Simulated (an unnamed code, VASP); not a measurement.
**Cs3Al2: VASP beside the unnamed code**

INCAR

```
SYSTEM = Cs3Al2
ALGO     = Normal         ! electronic algorithm
EDIFF    = 1E-6           ! SCF threshold, eV
EDIFFG   = -0.04          ! ionic threshold
ENCUT    = 600            ! plane-wave cutoff, eV
GGA      = PE             ! functional
IBRION   = 2              ! ionic algorithm
ISIF     = 3              ! what is computed and relaxed
ISMEAR   = 0              ! smearing method
LASPH    = .TRUE.         ! aspherical terms in the spheres
LCHARG   = .FALSE.        ! write CHGCAR
LREAL    = .FALSE.        ! projectors in reciprocal space
LWAVE    = .FALSE.        ! write WAVECAR
NELM     = 100            ! most SCF steps
NSW      = 90             ! ionic steps
PREC     = Accurate       ! precision mode
SIGMA    = 0.1            ! smearing width, eV
```

Contents of KPOINTS:

```
k-points
0
G
  4 4 4
  0 0 0
```

Contents of POSCAR:

```
Cs3Al2
1.0
    6.0691480500      0.0000000000      0.0000000000
    0.0000000000      6.0691480500      0.0000000000
    0.0000000000      0.0000000000      6.0691480500
Cs Al
3 2
Direct
    0.5000000000      0.0000000000      0.0000000000
    0.0000000000      0.5000000000      0.0000000000
    0.0000000000      0.0000000000      0.5000000000
    0.0000000000      0.0000000000      0.0000000000
    0.5000000000      0.5000000000      0.5000000000
```

Input for the unnamed code:

```yaml
crystal:
  lattice:
    - [6.06914805, 0.0, 0.0]
    - [0.0, 6.06914805, 0.0]
    - [0.0, 0.0, 6.06914805]
  atoms:
    - { symbol: Cs, position: [0.5, 0.0, 0.0] }
    - { symbol: Cs, position: [0.0, 0.5, 0.0] }
    - { symbol: Cs, position: [0.0, 0.0, 0.5] }
    - { symbol: Al, position: [0.0, 0.0, 0.0] }
    - { symbol: Al, position: [0.5, 0.5, 0.5] }
basis:
  ecutwfc: 420
kpoints:
  mp_grid: { grid: [4, 4, 4] }
hamiltonian:
  xc: pbe
scf:
  occupations: { method: gaussian, width: 0.1 }
  lower_state_search: "off"
output:
  forces: true
  stress: true
  eigenvalues: true
relax:
  adjacent_minimum: "off"
  f_tol: 0.04
  max_steps: 70
  cell: { stress_tol: 0.4 }
```

Alike in both runs: task relaxation of cell and atoms; functional PBE; k mesh 4 × 4 × 4; occupations gaussian, width 0.1 eV; no spin polarisation.

```csv
,VASP,unnamed code
version,VASP 6.6.1,unnamed code
potentials or method,"VASP PAW PBE potentials, release 64 (Cs_sv, Al)","scalar-relativistic, plane waves, PAW"
plane-wave cutoff (eV),600,420
valence electrons in the cell,33,33
```

The unnamed code gave:

| Quantity | Value |
| --- | --- |
| gap on the k mesh at the Fermi level, each at its own relaxed structure (eV) | none |
| relaxed volume (Å³/atom) | 73.17 |
| relaxed length of the cell vector where the two differ most in proportion (Å) | 7.152 |

Which values does VASP return?

gap on the k mesh at the Fermi level, each at its own relaxed structure (eV): none; relaxed volume (Å³/atom): 74.93; relaxed length of the cell vector where the two differ most in proportion (Å): 7.209.

A gap of «none» marks a metal or a gap that the smearing closes.

Neither program's run includes spin-orbit coupling. Noted on VASP's run: the volume moved by over 15 %; the highest band isn't always empty, so the run may have too few bands.

How long it took:

|  | VASP | unnamed code |
| --- | --- | --- |
| wall time | not given | 25 s |
| run on | 1 core | 1 thread |
| processor | AMD EPYC (Zen 4) | Arm Neoverse V2 |
| launch command | `mpirun -np 1 vasp_std > vasp.out` | `dft run input.yaml --threads 1 --pin off --max-ram 2048MiB --backend cpu --events-out ev --progress --plain --runs-dir out` |

Each time is that of a single run on a host shared with other jobs, which can slow it. The unnamed code's time covers its whole relaxation, of 6 steps. The unnamed code was a development build. These times show the scale of the cost.

Refining the calculation:

There is a warning in the output of the VASP run above:

```
Your highest band is occupied at some k-points! Unless you are
performing a calculation for an insulator or semiconductor, without
unoccupied bands, you have included TOO FEW BANDS!! Please increase
the parameter NBANDS in file INCAR to ensure that the highest band
is unoccupied at all k-points. It is always recommended to include
a few unoccupied bands to accelerate the convergence of
molecular-dynamics runs (even for insulators or semiconductors),
since the presence of unoccupied bands improves wavefunction
prediction and helps to suppress 'band-crossings'.
```

With 20 bands the highest one wasn't always empty. A run without an empty band can't tell whether further states should be occupied, and if they should, its results are off.

The run was repeated with this line in the INCAR, all else as before:

```
NBANDS = 28
```

The warning no longer appears.

|  | first run | second run |
| --- | --- | --- |
| relaxed volume per atom (Å³) | 74.93 | 74.96 |
| relaxed length of the first cell vector (Å) | 7.209 | 7.210 |

Here the values hardly move, which could only be known by checking.

Both runs used VASP 6.6.1, the later one in a build with local bug fixes.
